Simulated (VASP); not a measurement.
# BiSb2Se (P6/mmm) in VASP: a series of runs

Runs on BiSb2Se. Level: PBE. Tasks: single point, relaxation of cell and atoms.

All numbers are computed with VASP 6.6.1; they aren't measurements. Logs are shortened: lines on timing, memory, paths and dates and some standing lists are left out, and cuts for length are marked.

## (1) The cell of the first run

Symmetry: P6/mmm, No. 191, hexagonal system. The conventional cell has a = 3.333 Å, b = 3.333 Å, c = 12.035 Å, α = 90.00°, β = 90.00°, γ = 120.00°. Within 3.7 Å of Sb (site symmetry 6mm) lie 1 Se at 2.79 Å and 1 Bi at 3.22 Å and 6 Sb at 3.33 Å. Bi (site symmetry 6/mmm) has 2 Sb at 3.22 Å and 6 Bi at 3.33 Å within 4.2 Å. Within 3.7 Å of Se (site symmetry 6/mmm) lie 2 Sb at 2.79 Å and 6 Se at 3.33 Å.

The cell was generated, and may not be a known phase.

## (2) Single point, PBE

Contents of INCAR:

```
PREC = Accurate
ENCUT = 520
EDIFF = 1E-7
ISMEAR = 0
SIGMA = 0.1
LREAL = F
LASPH = T
NELM = 100
ALGO = Normal
ISIF = 2
LWAVE = F
LCHARG = F
GGA = PE
NBANDS = 24
```

Contents of KPOINTS:

```
regular mesh
0
Gamma
  18 18 4
```

Contents of POSCAR:

```
BiSb2Se
1.0
    3.3333038959      0.0000000000      0.0000000000
   -1.6666519479      2.8867258524      0.0000000000
    0.0000000000      0.0000000000     12.0353686025
Sb Bi Se
2 1 1
Direct
    0.0000000000      0.0000000000      0.2321703920
    0.0000000000      0.0000000000      0.7678296080
    0.0000000000      0.0000000000      0.5000000000
    0.0000000000      0.0000000000      0.0000000000
```

Potentials or basis: VASP PAW PBE potentials, release 64 (Sb, Bi_d, Se).

Launch:

```
$ cat potpaw_PBE.64/Sb/POTCAR potpaw_PBE.64/Bi_d/POTCAR potpaw_PBE.64/Se/POTCAR > POTCAR
$ mpirun -np 1 vasp_std > vasp.out
```

OUTCAR:

```text
PREC = Accurate
   ENCUT = 520
   EDIFF = 1E-7
   ISMEAR = 0
   LREAL = F
   LASPH = T
   NELM = 100
   ISIF = 2
   GGA = PE

 ion  position               nearest neighbor table
   1  0.000  0.000  0.232-   4 2.79   3 3.22
   2  0.000  0.000  0.768-   4 2.79   3 3.22
   3  0.000  0.000  0.500-   1 3.22   2 3.22
   4  0.000  0.000  0.000-   1 2.79   2 2.79

  LATTYP: Found a hexagonal cell.
 ALAT       =     3.3333038959
 C/A-ratio  =     3.6106424672

  Lattice vectors:

 A1 = (   3.3333038959,   0.0000000000,   0.0000000000)
 A2 = (  -1.6666519479,   2.8867258524,   0.0000000000)
 A3 = (   0.0000000000,   0.0000000000,  12.0353686025)

Analysis of symmetry for initial positions (statically):
=====================================================================
 Subroutine PRICEL returns:
 Original cell was already a primitive cell.

 Routine SETGRP: Setting up the symmetry group for a
 hexagonal supercell.

 Subroutine GETGRP returns: Found 24 space group operations
 (whereof 24 operations were pure point group operations)
 out of a pool of 24 trial point group operations.

The static configuration has the point symmetry D_6h.

Analysis of symmetry for dynamics (positions and initial velocities):
=====================================================================
 Subroutine PRICEL returns:
 Original cell was already a primitive cell.

 Routine SETGRP: Setting up the symmetry group for a
 hexagonal supercell.

 Subroutine GETGRP returns: Found 24 space group operations
 (whereof 24 operations were pure point group operations)
 out of a pool of 24 trial point group operations.

The dynamic configuration has the point symmetry D_6h.

 Subroutine INISYM returns: Found 24 space group operations
 (whereof 24 operations are pure point group operations),
 and found     1 'primitive' translations

----------------------------------------------------------------------------------------

                                     Primitive cell

  volume of cell :     115.8083

  direct lattice vectors                    reciprocal lattice vectors
     3.333303896  0.000000000  0.000000000     0.300002649  0.173206610  0.000000000
    -1.666651948  2.886725852  0.000000000     0.000000000  0.346413221  0.000000000
     0.000000000  0.000000000 12.035368603     0.000000000  0.000000000  0.083088440

  length of vectors
     3.333303896  3.333303896 12.035368603     0.346413221  0.346413221  0.083088440

  position of ions in fractional coordinates (direct lattice)
     0.000000000  0.000000000  0.232170392
     0.000000000  0.000000000  0.767829608
     0.000000000  0.000000000  0.500000000
     0.000000000  0.000000000  0.000000000

  ion indices of the primitive-cell ions
   primitive index   ion index
                 1           1
                 2           2
                 3           3
                 4           4

----------------------------------------------------------------------------------------

 KPOINTS: regular mesh

Automatic generation of k-mesh.
 Grid dimensions read from file:
 generate k-points for:   18   18    4

 Generating k-lattice:

  Cartesian coordinates                     Fractional coordinates (reciprocal lattice)
     0.016666814  0.009622589  0.000000000     0.055555556  0.000000000  0.000000000
     0.000000000  0.019245179  0.000000000     0.000000000  0.055555556  0.000000000
     0.000000000  0.000000000  0.020772110     0.000000000  0.000000000  0.250000000

  Length of vectors
     0.019245179  0.019245179  0.020772110

  Shift w.r.t. Gamma in fractional coordinates (k-lattice)
     0.000000000  0.000000000  0.000000000

 Subroutine IBZKPT returns following result:
 ===========================================

 Found    111 irreducible k-points:

 Following reciprocal coordinates:
            Coordinates               Weight
  0.000000  0.000000  0.000000      1.000000
  0.055556  0.000000  0.000000      6.000000
  0.111111  0.000000  0.000000      6.000000
  0.166667  0.000000  0.000000      6.000000
  0.222222  0.000000  0.000000      6.000000
  0.277778  0.000000  0.000000      6.000000
[... 16 lines left out ...]
  0.333333  0.111111  0.000000     12.000000
  0.388889  0.111111  0.000000     12.000000
 [... further k-points ...]
   k-points           NKPTS =    111   k-points in BZ     NKDIM =    111   number of bands    NBANDS=     24
   number of dos      NEDOS =    301   number of ions     NIONS =      4
   total plane-waves  NPLWV =  70560
   dimension x,y,z NGX =    28 NGY =   28 NGZ =   90
   dimension x,y,z NGXF=    56 NGYF=   56 NGZF=  180
   ions per type =               2   1   1
   NGX,Y,Z   is equivalent  to a cutoff of  13.96, 13.96, 12.43 a.u.
   NGXF,Y,Z  is equivalent  to a cutoff of  27.93, 27.93, 24.86 a.u.
 SYSTEM =  unknown system
   PREC   = accura    normal or accurate (medium, high low for compatibility)
   ISTART =      0    job   : 0-new  1-cont  2-samecut
   ICHARG =      2    charge: 1-file 2-atom 10-const
   ISPIN  =      1    spin polarized calculation?
   LNONCOLLINEAR =      F non collinear calculations
   LSORBIT =      F    spin-orbit coupling
   LASPH  =      T    aspherical Exc in radial PAW
   ENCUT  =  520.0 eV  38.22 Ry    6.18 a.u.   6.20  6.20 22.38*2*pi/ulx,y,z
   NELM   =    100;   NELMIN=  2; NELMDL= -5     # of ELM steps
   EDIFF  = 0.1E-06   stopping-criterion for ELM
   LREAL  =      F    real-space projection
   EDIFFG = 0.1E-05   stopping-criterion for IOM
   NSW    =      0    number of steps for IOM
   IBRION =     -1    ionic relax: 0-MD 1-quasi-New 2-CG
   NFREE  =      0    steps in history (QN), initial steepest desc. (CG)
   ISIF   =      2    stress and relaxation
   ISYM   =      2    0-nonsym 1-usesym 2-fastsym
   POTIM  = 0.5000    time-step for ionic-motion
   TEBEG  =    0.0;   TEEND  =   0.0 temperature during run
   PSTRESS=    0.0 pullay stress
   NELECT =      31.0000    total number of electrons
   NUPDOWN=      -1.0000    fix difference up-down
   EMIN   =  10.00;   EMAX   =-10.00  energy-range for DOS
   EFERMI =   0.00;   METHOD = LEGACY
   ISMEAR =     0;   SIGMA  =   0.10  broadening in eV -4-tet -1-fermi 0-gaus
   EFERMI_NEDOS =   21; number of points for ismear=-14 and -15
   IALGO  =     38    algorithm
   IMIX   =      4    mixing-type and parameters
     AMIX     =   0.40;   BMIX     =  1.00
     AMIX_MAG =   1.60;   BMIX_MAG =  1.00
  volume/ion in A,a.u.               =      28.95       195.38
  Fermi-wavevector in a.u.,A,eV,Ry     =   1.055072  1.993797 15.145693  1.113177
  Thomas-Fermi vector in A             =   2.190256
   LORBIT       =      0    0 simple, 1 ext, 2 COOP (PROOUT), +10 PAW based schemes
   GGA     = PE    functional components
   LHFCALC =     F    Hartree Fock is set to
   AEXX    =    0.0000 exact exchange contribution
   IVDW    =     0    specifies the selected vdW correction
   LEPSILON=     F    determine dielectric tensor
   LRPA    =     F    only Hartree local field effects (RPA)
 non-spin polarized calculation
 Gauss-broadening in eV      SIGMA  =   0.10
  energy-cutoff  :      520.00
  volume of cell :      115.81
 maximum number of plane-waves:      3152
 NGX is ok and might be reduce to    28
   NGX = 13   NGY = 13   NGZ = 45

 number of electron      31.0000004 magnetization

 Free energy of the ion-electron system (eV)
  ---------------------------------------------------
  ext. energy  EPLUGINS =         0.00000000
  ---------------------------------------------------
  free energy    TOTEN  =       -14.87864545 eV

  energy without entropy =      -14.86509001  energy(sigma->0) =      -14.87186773

 E-fermi :   6.4639     XC(G=0):  -9.7925

 val. band max:        6.4501836414   @ k =   0.2778   0.1111   0.0000
 cond. band min:       6.4724376498   @ k =   0.2778   0.2222   0.5000
 fundamental gap:      0.0222540084
 Fermi energy:         6.4639400802

 k-point     1 :       0.0000    0.0000    0.0000
  band No.  band energies     occupation
      1     -16.4991      2.00000
      2     -16.4991      2.00000
      3     -16.4853      2.00000
      4     -16.3268      2.00000
      5     -16.3268      2.00000
      6      -7.4407      2.00000
[... 16 lines left out ...]
     23      14.3080      0.00000
     24      15.8514      0.00000

 k-point     2 :       0.0556    0.0000    0.0000
  band No.  band energies     occupation
      1     -16.5005      2.00000
      2     -16.4925      2.00000
      3     -16.4806      2.00000
      4     -16.3300      2.00000
      5     -16.3275      2.00000
      6      -7.4049      2.00000
[... 16 lines left out ...]
     23      14.3828      0.00000
     24      15.6761      0.00000

 k-point     3 :       0.1111    0.0000    0.0000
  band No.  band energies     occupation
      1     -16.5063      2.00000
      2     -16.4734      2.00000
      3     -16.4654      2.00000
      4     -16.3394      2.00000
      5     -16.3298      2.00000
      6      -7.2994      2.00000
[... 16 lines left out ...]
     23      14.6061      0.00000
     24      15.0857      0.00000

 k-point     4 :       0.1667    0.0000    0.0000
  band No.  band energies     occupation
      1     -16.5162      2.00000
      2     -16.4440      2.00000
      3     -16.4413      2.00000
      4     -16.3538      2.00000
      5     -16.3332      2.00000
      6      -7.1304      2.00000
[... 16 lines left out ...]
     23      14.6062      0.00000
     24      14.6661      0.00000

 k-point     5 :       0.2222    0.0000    0.0000
  band No.  band energies     occupation
      1     -16.5287      2.00000
      2     -16.4118      2.00000
      3     -16.4077      2.00000
      4     -16.3713      2.00000
      5     -16.3373      2.00000
      6      -6.9091      2.00000
[... 16 lines left out ...]
     23      13.4093      0.00000
     24      14.0859      0.00000

 k-point     6 :       0.2778    0.0000    0.0000
  band No.  band energies     occupation
      1     -16.5421      2.00000
      2     -16.3898      2.00000
      3     -16.3807      2.00000
      4     -16.3688      2.00000
      5     -16.3418      2.00000
      6      -6.6530      2.00000
[... 16 lines left out ...]
     23      12.9264      0.00000
     24      13.6349      0.00000
[... 379 lines left out ...]
 k-point    21 :       0.2222    0.1111    0.0000
  band No.  band energies     occupation
      1     -16.5195      2.00000
      2     -16.4174      2.00000
      3     -16.3917      2.00000
      4     -16.3468      2.00000
      5     -16.3377      2.00000
      6      -6.5721      2.00000
[... 16 lines left out ...]
     23      14.3267      0.00000
     24      14.6637      0.00000

 k-point    22 :       0.2778    0.1111    0.0000
  band No.  band energies     occupation
      1     -16.5294      2.00000
      2     -16.4066      2.00000
      3     -16.3837      2.00000
      4     -16.3521      2.00000
      5     -16.3118      2.00000
      6      -6.3180      2.00000
[... 16 lines left out ...]
     23      13.9219      0.00000
     24      14.0144      0.00000

 k-point    23 :       0.3333    0.1111    0.0000
  band No.  band energies     occupation
      1     -16.5379      2.00000
      2     -16.4187      2.00000
      3     -16.3564      2.00000
      4     -16.3510      2.00000
      5     -16.2957      2.00000
      6      -6.0910      2.00000
[... 16 lines left out ...]
     23      13.1859      0.00000
     24      13.7548      0.00000

 k-point    24 :       0.3889    0.1111    0.0000
  band No.  band energies     occupation
      1     -16.5435      2.00000
      2     -16.4265      2.00000
      3     -16.3592      2.00000
      4     -16.3243      2.00000
      5     -16.2903      2.00000
      6      -5.9309      2.00000
[... 16 lines left out ...]
     23      12.6347      0.00000
     24      13.3347      0.00000

 [... further k-points ...]

------------------------ aborting loop because EDIFF is reached ----------------------------------------

  FORCE on cell =-STRESS in cart. coord.  units (eV):
  Direction    XX          YY          ZZ          XY          YZ          ZX
  --------------------------------------------------------------------------------------
  -------------------------------------------------------------------------------------
  Total       -0.0597893     -0.0597893     -0.0583300     -0.0000000      0.0000000      0.0000000
  in kB       -0.8271683     -0.8271683     -0.8069800     -0.0000000      0.0000000      0.0000000
  external PRESSURE =      -0.8204388 kB  Pullay stress =       0.0000000 kB

 VOLUME and BASIS-vectors are now :
 -----------------------------------------------------------------------------
  energy-cutoff  :      520.00
  volume of cell :      115.81
      direct lattice vectors                 reciprocal lattice vectors
     3.333303896  0.000000000  0.000000000     0.300002649  0.173206610  0.000000000
    -1.666651948  2.886725852  0.000000000     0.000000000  0.346413221  0.000000000
     0.000000000  0.000000000 12.035368603     0.000000000  0.000000000  0.083088440

 POSITION                                       TOTAL-FORCE (eV/Angst)
 -----------------------------------------------------------------------------------
      0.00000      0.00000      2.79426         0.000000     -0.000000     -0.004781
      0.00000      0.00000      9.24111        -0.000000      0.000000      0.004781
      0.00000      0.00000      6.01768         0.000000      0.000000      0.000000
      0.00000      0.00000      0.00000         0.000000      0.000000      0.000000
 -----------------------------------------------------------------------------------
    total drift:                                0.000000      0.000000      0.000000

  FREE ENERGIE OF THE ION-ELECTRON SYSTEM (eV)
  ---------------------------------------------------
  free  energy   TOTEN  =       -14.8786454544 eV

  energy  without entropy=      -14.8650900113  energy(sigma->0) =      -14.87186773
```

Wall time 3.4 min (1 thread of AMD EPYC 9R45 (Zen 5), shared host); peak memory 0.45 GiB.

What came out:

- Free energy: -14.8786 eV
- Pressure: -0.1 GPa
- Largest force: 0.005 eV/Å
- Band gap on the k mesh: zero (an odd number of electrons rules out a gap without spin polarisation)

Forces in eV/Å, atoms in the order of the input:
```
Sb   0.000  0.000 -0.005
Sb   0.000  0.000  0.005
Bi   0.000  0.000  0.000
Se   0.000  0.000  0.000
```

Caveat: spin-orbit coupling is left out, which moves the levels of the heavy elements.

(Continued in part 2 of 2.)

The gap in the log of VASP goes by the Fermi energy; the results here count the filled bands.
